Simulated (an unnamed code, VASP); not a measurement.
# Bi2Se3: VASP beside the unnamed code, part 2 of 2

Aim: how closely do two programs agree when they are given the same cell, functional and k mesh?

VASP 6.6.1 and the unnamed code.

So far: Set-up; the unnamed code: G0W0 gap, PBE.

## 3. VASP: G0W0 gap, PBE

Level of this step: G0W0 on PBE; plane waves and PAW (Bi_d_GW, Se_GW) (VASP).

The same cell, functional and mesh now go to VASP, with its own data sets and cutoff.

Lines of VASP's logs that name or quote its potential files are left out.

The run reads the wave functions of an earlier VASP run, which isn't shown here.

Contents of INCAR:

```
SYSTEM = Bi2Se3
PREC = Accurate
ENCUT = 300
ISMEAR = 0
SIGMA = 0.01
LREAL = .FALSE.
GGA = PE
NBANDS = 352
ALGO = EVGW0
NELMGW = 1
ENCUTGW = 100
NOMEGA = 48
PRECFOCK = Fast
NBANDSGW = 40
LWAVE = .TRUE.
LCHARG = .FALSE.
```

Contents of POSCAR:

```
Bi2Se3
1.0
    2.0956832629      1.2099432960      9.9762290674
   -2.0956832629      1.2099432960      9.9762290674
    0.0000000000     -2.4198865920      9.9762290674
Bi Se
2 3
Direct
    0.3984350000      0.3984350000      0.3984350000
    0.6015650000      0.6015650000      0.6015650000
    0.0000000000      0.0000000000      0.0000000000
    0.2157150000      0.2157150000      0.2157150000
    0.7842850000      0.7842850000      0.7842850000
```

Contents of KPOINTS:

```
Automatic mesh
0
Gamma
4 4 4
0 0 0
```

The projector-augmented-wave data sets are Bi_d_GW and Se_GW (PBE family, release 64).

Run with:

```console
$ mpirun -np 8 vasp_std
```

Numbers of over 12 decimals in the logs are rounded to 6 here.

The log of the run:

```text
[banner, memory and clock lines left out]
running    8 mpi-ranks, on    1 nodes
 distrk:  each k-point on    8 cores,    1 groups
 distr:  one band on    1 cores,    8 groups

 POSCAR found type information on POSCAR BiSe
 POSCAR found :  2 types and       5 ions
|                                                                             |
|           W    W    AA    RRRRR   N    N  II  N    N   GGGG   !!!           |
|           W    W   A  A   R    R  NN   N  II  NN   N  G    G  !!!           |
|           W    W  A    A  R    R  N N  N  II  N N  N  G       !!!           |
|           W WW W  AAAAAA  RRRRR   N  N N  II  N  N N  G  GGG   !            |
|           WW  WW  A    A  R   R   N   NN  II  N   NN  G    G                |
|           W    W  A    A  R    R  N    N  II  N    N   GGGG   !!!           |
|                                                                             |
|     For optimal performance we recommend to set                             |
|       NCORE = 2 up to number-of-cores-per-socket                            |
|     NCORE specifies how many cores store one orbital (NPAR=cpu/NCORE).      |
|     This setting can greatly improve the performance of VASP for DFT.       |
|     The default, NCORE=1 might be grossly inefficient on modern             |
|     multi-core architectures or massively parallel machines. Do your [...]  |
|     Unfortunately you need to use the default for GW and RPA                |
|     calculations (for HF NCORE is supported but not extensively tested      |
|     yet).                                                                   |
|                                                                             |

|                                                                             |
|           W    W    AA    RRRRR   N    N  II  N    N   GGGG   !!!           |
|           W    W   A  A   R    R  NN   N  II  NN   N  G    G  !!!           |
|           W    W  A    A  R    R  N N  N  II  N N  N  G       !!!           |
|           W WW W  AAAAAA  RRRRR   N  N N  II  N  N N  G  GGG   !            |
|           WW  WW  A    A  R   R   N   NN  II  N   NN  G    G                |
|           W    W  A    A  R    R  N    N  II  N    N   GGGG   !!!           |
|                                                                             |
|     The default for ENCUTGWSOFT is different in this version of VASP.       |
|     please manually set ENCUTGWSOFT =100 in the INCAR file.                 |
|                                                                             |

 LDA part: xc-table for (Slater+PW92), standard interpolation
 found WAVECAR, reading the header
 POSCAR, INCAR and KPOINTS ok, starting setup
 FFT: planning ... GRIDC
 FFT: planning ... GRID_SOFT
 FFT: planning ... GRID
 reading WAVECAR
 the WAVECAR file was read successfully
 initial charge from wavefunction

 The Fermi energy was updated, please check that it is located mid-gap
 values below the HOMO (VB) or above the LUMO (CB) will cause erroneous energies
 E-fermi :   2.6875

 calculate exact exchange contribution
 the WAVEDER file was read successfully
|                                                                             |
|           W    W    AA    RRRRR   N    N  II  N    N   GGGG   !!!           |
|           W    W   A  A   R    R  NN   N  II  NN   N  G    G  !!!           |
|           W    W  A    A  R    R  N N  N  II  N N  N  G       !!!           |
|           W WW W  AAAAAA  RRRRR   N  N N  II  N  N N  G  GGG   !            |
|           WW  WW  A    A  R   R   N   NN  II  N   NN  G    G                |
|           W    W  A    A  R    R  N    N  II  N    N   GGGG   !!!           |
|                                                                             |
|     Automatic setting of frequency mesh for GW failed. Frequency mesh       |
|     properly not suitable for determining QP energies. Consider             |
|     increasing number of kpoints.                                           |
|                                                                             |

energies w=
    0.000    0.000    2.162    0.000    4.316    0.000    6.454    0.000
    8.571    0.000   10.659    0.000   12.716    0.000   14.740    0.000
   16.727    0.000   18.680    0.000   20.599    0.000   22.487    0.000
   24.346    0.000   26.182    0.000   27.999    0.000   29.802    0.000
   31.597    0.000   33.389    0.000   35.186    0.000   36.994    0.000
   38.822    0.000   40.677    0.000   42.568    0.000   44.505    0.000
   46.499    0.000   48.562    0.000   50.709    0.000   52.954    0.000
   55.316    0.000   57.817    0.000   60.481    0.000   63.338    0.000
   66.425    0.000   69.785    0.000   73.473    0.000   77.554    0.000
   82.116    0.000   87.265    0.000   93.144    0.000   99.941    0.000
  107.912    0.000  117.409    0.000  128.938    0.000  143.248    0.000
  161.490    0.000  185.543    0.000  218.676    0.000  267.145    0.000
 responsefunction array rank=     360
 LDA part: xc-table for (Slater+PW92), standard interpolation

 allocating   6 responsefunctions rank=   360
 shmem allocating  48 responsefunctions rank=   360
 response function shared by NCSHMEM nodes    1
 Doing            6  frequencies on each core in blocks of           48
NQ=   1    0.0000    0.0000    0.0000,
|.........|.........|.........|.........|.........|.........|.........|.........
 performed       1451000 updates of chi_q(r,r)
 total number of BLAS operations       1349.80 Gflops
NQ=   2    0.2500   -0.0000    0.0000,
|.........|.........|.........|.........|.........|.........|.........|.........
 performed       3943000 updates of chi_q(r,r)
 total number of BLAS operations       3920.13 Gflops
NQ=   3    0.5000   -0.0000    0.0000,
|.........|.........|.........|.........|.........|.........|.........|.........
 performed       5816000 updates of chi_q(r,r)
 total number of BLAS operations       5673.10 Gflops
NQ=   4    0.2500    0.2500    0.0000,
|.........|.........|.........|.........|.........|.........|.........|.........
 performed       8308000 updates of chi_q(r,r)
 total number of BLAS operations       8144.17 Gflops
NQ=   5    0.5000    0.2500    0.0000,
|.........|.........|.........|.........|.........|.........|.........|.........
 performed      11195000 updates of chi_q(r,r)
 total number of BLAS operations      10782.90 Gflops
NQ=   6   -0.2500    0.2500    0.0000,
|.........|.........|.........|.........|.........|.........|.........|.........
 performed      13659000 updates of chi_q(r,r)
 total number of BLAS operations      13102.72 Gflops
NQ=   7    0.5000    0.5000    0.0000,
|.........|.........|.........|.........|.........|.........|.........|.........
 performed      15532000 updates of chi_q(r,r)
 total number of BLAS operations      14876.25 Gflops
NQ=   8    0.2500    0.2500    0.2500,
|.........|.........|.........|.........|.........|.........|.........|.........
 performed      17264000 updates of chi_q(r,r)
 total number of BLAS operations      16564.52 Gflops
NQ=   9    0.5000    0.2500    0.2500,
|.........|.........|.........|.........|.........|.........|.........|.........
 performed      19756000 updates of chi_q(r,r)
 total number of BLAS operations      19092.07 Gflops
NQ=  10   -0.2500    0.2500    0.2500,
|.........|.........|.........|.........|.........|.........|.........|.........
 performed      22248000 updates of chi_q(r,r)
 total number of BLAS operations      21411.11 Gflops
NQ=  11    0.5000    0.5000    0.2500,
|.........|.........|.........|.........|.........|.........|.........|.........
 performed      24740000 updates of chi_q(r,r)
 total number of BLAS operations      23868.16 Gflops
NQ=  12   -0.2500    0.5000    0.2500,
|.........|.........|.........|.........|.........|.........|.........|.........
 performed      27458000 updates of chi_q(r,r)
 total number of BLAS operations      26381.96 Gflops
NQ=  13    0.5000    0.5000    0.5000,
|.........|.........|.........|.........|.........|.........|.........|.........
 performed      28909000 updates of chi_q(r,r)
 total number of BLAS operations      27771.63 Gflops
 resolving degeneracies of screened two electron integrals

 calculate QP shifts <psi_nk| G(iteration)W_0 |psi_nk>: iteration 1
 writing wavefunctions
 entering main loop
```

Hardware: 8 MPI ranks of AMD EPYC 7R43 (Zen 3), shared host.

From OUTCAR (step 3):

```text
ion  position               nearest neighbor table
   1  0.398  0.398  0.398-   5 2.89   5 2.89   5 2.89
   2  0.602  0.602  0.602-   4 2.89   4 2.89   4 2.89
   3  0.000  0.000  0.000-
   4  0.216  0.216  0.216-   2 2.89   2 2.89   2 2.89
   5  0.784  0.784  0.784-   1 2.89   1 2.89   1 2.89

  LATTYP: Found a trigonal (rhomboedric) cell.
 ALAT       =    10.2655247076
 COS(alpha) =     0.9166474328

 Subroutine GETGRP returns: Found 12 space group operations
 (whereof 12 operations were pure point group operations)

The static configuration has the point symmetry D_3d.

 Found     13 irreducible k-points:

   k-points           NKPTS =     13   k-points in BZ     NKDIM =     64   number of bands    NBANDS=    352

   dimension x,y,z NGX =    60 NGY =   60 NGZ =   60
   dimension x,y,z NGXF=   120 NGYF=  120 NGZF=  120

   ENCUT  =  300.0 eV  22.05 Ry    4.70 a.u.  14.50 14.50 14.50*2*pi/ulx,y,z

   NELECT =      52.0000    total number of electrons

  energy-cutoff  :      300.00
  volume of cell :      151.78
      direct lattice vectors                 reciprocal lattice vectors
     2.095683263  1.209943296  9.976229067     0.238585672  0.137747502  0.033412759
    -2.095683263  1.209943296  9.976229067    -0.238585672  0.137747502  0.033412759
     0.000000000 -2.419886592  9.976229067     0.000000000 -0.275495004  0.033412759

 k-points in reciprocal lattice and weights: Automatic mesh
   0.00000000  0.00000000  0.00000000       0.016
   0.25000000 -0.00000000  0.00000000       0.094
   0.50000000 -0.00000000  0.00000000       0.047
   0.25000000  0.25000000  0.00000000       0.094
   0.50000000  0.25000000  0.00000000       0.188
  -0.25000000  0.25000000  0.00000000       0.094
   0.50000000  0.50000000  0.00000000       0.047
   0.25000000  0.25000000  0.25000000       0.031
   0.50000000  0.25000000  0.25000000       0.094
  -0.25000000  0.25000000  0.25000000       0.094
   0.50000000  0.50000000  0.25000000       0.094
  -0.25000000  0.50000000  0.25000000       0.094
   0.50000000  0.50000000  0.50000000       0.016

 E-fermi :   2.6875

 QP shifts <psi_nk| G(iteration)W_0 |psi_nk>: iteration 1
 for sc-GW calculations column KS-energies equals QP-energies in previous step
 and V_xc(KS)=  KS-energies - (<T + V_ion + V_H > + <T+V_H+V_ion>^1  + <V_x>^1)
 k-point   1 :       0.0000    0.0000    0.0000
  band No.  KS-energies  QP-energies   sigma(KS)   V_xc(KS)     V^pw_x(r,r')   Z            occupation Imag(sigma)
    ...
     23       1.0084       0.1415     -12.8265     -11.7661     -14.1436       0.8175       2.0000       0.6201
     24       1.5308       0.7258     -12.8354     -11.8452     -14.0795       0.8130       2.0000       0.5707
     25       1.5308       0.7258     -12.8354     -11.8452     -14.0795       0.8130       2.0000       0.5707
     26       2.4696       1.9469     -12.7406     -12.0994     -13.1374       0.8153       2.0000       0.3647
     27       2.9054       3.3435      -9.7009     -10.2241      -7.2614       0.8371       0.0000      -0.3992
     28       4.1446       4.7335     -10.2097     -10.9160      -7.5286       0.8338       0.0000      -0.4936
     29       4.1446       4.7335     -10.2097     -10.9160      -7.5286       0.8338       0.0000      -0.4936
     30       4.7434       5.3840      -9.9796     -10.7470      -7.0007       0.8348       0.0000      -0.5765
    ...

 k-point   2 :       0.2500   -0.0000    0.0000
  band No.  KS-energies  QP-energies   sigma(KS)   V_xc(KS)     V^pw_x(r,r')   Z            occupation Imag(sigma)
    ...
     23       1.0070       0.2431     -12.0881     -11.1607     -12.9934       0.8236       2.0000       0.5300
     24       1.4698       0.7165     -12.6854     -11.7610     -13.7516       0.8149       2.0000       0.5414
     25       1.5140       0.7044     -12.8507     -11.8544     -14.1220       0.8126       2.0000       0.5820
     26       2.0958       1.4508     -12.8075     -12.0176     -13.5570       0.8165       2.0000       0.4621
     27       3.8225       4.3549      -9.9116     -10.5498      -7.2753       0.8342       0.0000      -0.4689
     28       4.6277       5.2662     -10.3816     -11.1488      -7.6236       0.8323       0.0000      -0.5199
     29       4.8151       5.4900     -10.4711     -11.2817      -7.6821       0.8326       0.0000      -0.5416
     30       5.3803       6.1139     -10.3771     -11.2578      -7.3509       0.8330       0.0000      -0.6151
    ...

 k-point   3 :       0.5000   -0.0000    0.0000
  band No.  KS-energies  QP-energies   sigma(KS)   V_xc(KS)     V^pw_x(r,r')   Z            occupation Imag(sigma)
    ...
     23      -0.0026      -1.0482     -12.1253     -10.8569     -13.6345       0.8243       2.0000       0.7462
     24       0.8251      -0.0902     -12.2003     -11.0825     -13.5110       0.8188       2.0000       0.6416
     25       1.4675       0.6485     -12.8116     -11.8047     -14.0664       0.8133       2.0000       0.5778
     26       1.9669       1.3226     -12.6472     -11.8588     -13.3129       0.8172       2.0000       0.4420
     27       3.5781       4.0706      -9.7712     -10.3616      -7.2253       0.8342       0.0000      -0.4407
     28       4.7070       5.3362     -10.2475     -11.0034      -7.5282       0.8324       0.0000      -0.5180
     29       5.5481       6.3126     -10.6235     -11.5431      -7.6830       0.8313       0.0000      -0.6077
     30       5.6335       6.3316      -9.7275     -10.5637      -6.5457       0.8349       0.0000      -0.6547
    ...

 k-point   4 :       0.2500    0.2500    0.0000
  band No.  KS-energies  QP-energies   sigma(KS)   V_xc(KS)     V^pw_x(r,r')   Z            occupation Imag(sigma)
    ...
     23       0.8544       0.0294     -12.3247     -11.3160     -13.5154       0.8178       2.0000       0.5981
     24       1.3558       0.6398     -12.2598     -11.3892     -13.0856       0.8224       2.0000       0.4946
     25       1.4082       0.5776     -12.7487     -11.7277     -14.0626       0.8135       2.0000       0.5979
     26       1.8267       1.1327     -12.5133     -11.6650     -13.3428       0.8181       2.0000       0.4926
     27       4.1246       4.7001     -10.3366     -11.0285      -7.6614       0.8318       0.0000      -0.4884
     28       4.8169       5.4746     -10.5374     -11.3281      -7.7549       0.8319       0.0000      -0.5322
     29       4.8834       5.5676     -10.6069     -11.4291      -7.8301       0.8321       0.0000      -0.5415
     30       5.3795       6.1186     -10.3831     -11.2709      -7.3618       0.8325       0.0000      -0.6151
    ...

[... 4 further parts left out ...]
```

## 4. Differences

Known differences besides the potentials themselves: the two programs' PAW sets differ in cores and partial waves; the data sets hold 78 valence electrons in the unnamed code (default PAW (the set named soft_2) files) and 52 in VASP; the cutoff is 420 eV in the unnamed code and 300 eV in VASP; VASP leaves aspherical gradient terms in its spheres out (LASPH is not set), the unnamed code keeps them; the unnamed code integrates over frequency by contour deformation, VASP on a grid of NOMEGA points. Total energies have different zeros and are not compared.

Both answers:

| quantity | unnamed code | VASP | difference |
| --- | --- | --- | --- |
| G0W0 gap on the mesh (eV) | 0.71 | 1.40 | -0.68 |
| PBE gap under it (eV) | 0.44 | 0.44 | +0.01 |

VASP's log warns that its frequency grid doesn't suit quasiparticle energies on this mesh.

## 5. Other set-ups

Further runs change the set-up of one program: the unnamed code's method, potentials or start, or VASP's data sets, cutoff or form of LDA. The table gives the unnamed code less VASP for each quantity, since a change that brings one quantity closer may part another.

| run | G0W0 gap on the mesh (eV) | PBE gap under it (eV) |
| --- | --- | --- |
| as above | -0.68 | 0.0061 |
| unnamed code's larger PAW set (cutoff 600 eV) | -0.69 | 0.0098 |
| norm-conserving potentials (cutoff 1170 eV) | -0.69 | -1.9e-4 |

Wall times of the further runs, in the table's order: the unnamed code 10 min and the unnamed code 17 min, on 4 threads of Intel Xeon Platinum 8559C (Emerald Rapids), shared host.

## 6. What came out

- difference in G0W0 gap on the mesh (G0W0 gap, PBE): -0.68 eV

The difference in G0W0 gap on the mesh is -0.68 eV (G0W0 gap, PBE), beyond the 0.15 eV picked in this series as the mark of a large difference. G0W0 gap, PBE, the unnamed code's larger PAW set (cutoff 600 eV): the difference in PBE gap under it goes from 0.0061 to 0.0098 eV. G0W0 gap, PBE, norm-conserving potentials (cutoff 1170 eV): the difference in PBE gap under it goes from 0.0061 to -1.9e-4 eV. How closely two codes agree says nothing of how well the functional describes the real material.

## A fault in the set-up: too few frequencies

One thing was left open. The log of VASP's run of step 3 says:

```text
 -----------------------------------------------------------------------------
|                                                                             |
|           W    W    AA    RRRRR   N    N  II  N    N   GGGG   !!!           |
|           W    W   A  A   R    R  NN   N  II  NN   N  G    G  !!!           |
|           W    W  A    A  R    R  N N  N  II  N N  N  G       !!!           |
|           W WW W  AAAAAA  RRRRR   N  N N  II  N  N N  G  GGG   !            |
|           WW  WW  A    A  R   R   N   NN  II  N   NN  G    G                |
|           W    W  A    A  R    R  N    N  II  N    N   GGGG   !!!           |
|                                                                             |
|     Automatic setting of frequency mesh for GW failed. Frequency mesh       |
|     properly not suitable for determining QP energies. Consider             |
|     increasing number of kpoints.                                           |
|                                                                             |
 -----------------------------------------------------------------------------
```

With NOMEGA = 48 and the range left to VASP, the grid reaches 267 eV, and near 10 eV its points lie 2.09 eV apart. Its first step, 2.16 eV, is too large beside a starting gap of 0.44 eV. The warning suggests more k points, but the grid itself can be refined on the same mesh. A coarse grid also brings a wide broadening, because the default CSHIFT goes as OMEGAMAX/NOMEGA, and that shifts the quasiparticle levels.

The cure is more frequencies, with the end of the grid's dense part (OMEGAMAX) set by hand. CSHIFT is fixed as well, or the broadening would change with every grid. After a fresh ground state and empty bands, the GW step runs with these changes:

```diff
-NOMEGA = 48
+NOMEGA = 384
+MAXMEM = 1400
+OMEGAMAX = 30
+CSHIFT = 0.2
```

MAXMEM only caps each rank's memory. Started by `mpirun -np 32 vasp_std`, it gives these band edges in OUTCAR:

```text
 k-point   1 :       0.0000    0.0000    0.0000
  band No.  KS-energies  QP-energies   sigma(KS)   V_xc(KS)     V^pw_x(r,r')   Z            occupation Imag(sigma)
    ...
     26       2.4696       2.2525     -12.3959     -12.0994     -13.1374       0.7323       2.0000       0.0293
     27       2.9054       2.9731     -10.1357     -10.2241      -7.2614       0.7645       0.0000      -0.0343
```

All runs of the test:

| run | NOMEGA | OMEGAMAX (eV) | CSHIFT (eV) | spacing near 10 eV (eV) | grid warning | gap (eV) |
| --- | --- | --- | --- | --- | --- | --- |
| first run | 48 | default | default | 2.09 | yes | 1.397 |
| the same again | 48 | default | default | 2.09 | yes | 1.397 |
| test | 192 | 30 | 0.4 | 0.16 | no | 0.738 |
| test | 192 | 30 | 0.2 | 0.16 | no | 0.721 |
| rerun | 384 | 30 | 0.2 | 0.15 | no | 0.721 |

Doubling the grid from 192 to 384 points moves the gap by under 1 meV, and the warning is gone. By the logs the larger grid is hardly any finer near 10 eV, so it doesn't test the spacing there. Halving the broadening from 0.4 to 0.2 eV moves it by 17 meV. Apart from that spacing, that leaves about 0.02 eV of doubt from the frequency integration. The first run was on 8 MPI ranks of AMD EPYC 7R43 (Zen 3), shared host. The new runs used another build of VASP 6.6.1, on 32 MPI ranks of AMD EPYC (Zen 5) in a virtual machine, shared host.

The quasiparticle gap on this mesh is 0.72 eV, not 1.40 eV: the first grid put it 0.68 eV (94 %) too high. The GW correction to the starting gap is +0.28 eV in place of +0.96 eV. Anything else that rests on VASP's first quasiparticle levels still carries the first grid's error. The reruns keep the bands, response cutoff and k mesh of the first, so they say nothing about convergence in those.

Beside the unnamed code, whose run is unchanged:

| quantity (eV) | unnamed code | VASP, first | VASP, rerun | difference, first | difference, rerun |
| --- | --- | --- | --- | --- | --- |
| G0W0 gap | 0.71 | 1.40 | 0.72 | -0.68 | -0.01 |

The two programs' G0W0 gaps were 0.68 eV apart, and now are 0.01 eV apart. Most of the first difference came from VASP's frequency grid.

[Lines on the potential files, build, host, timing and source positions are cut from VASP's logs without a mark.]

[Logs are printed without paths, hosts, clocks, repeated set-up lines and the standing remarks that a program may print on its own settings, such as how far it seeks lower states.]

[Hosts, paths, dates, database ids (printed as entryN), source tags and the programs' standing remarks are cut or masked in the printed files.]
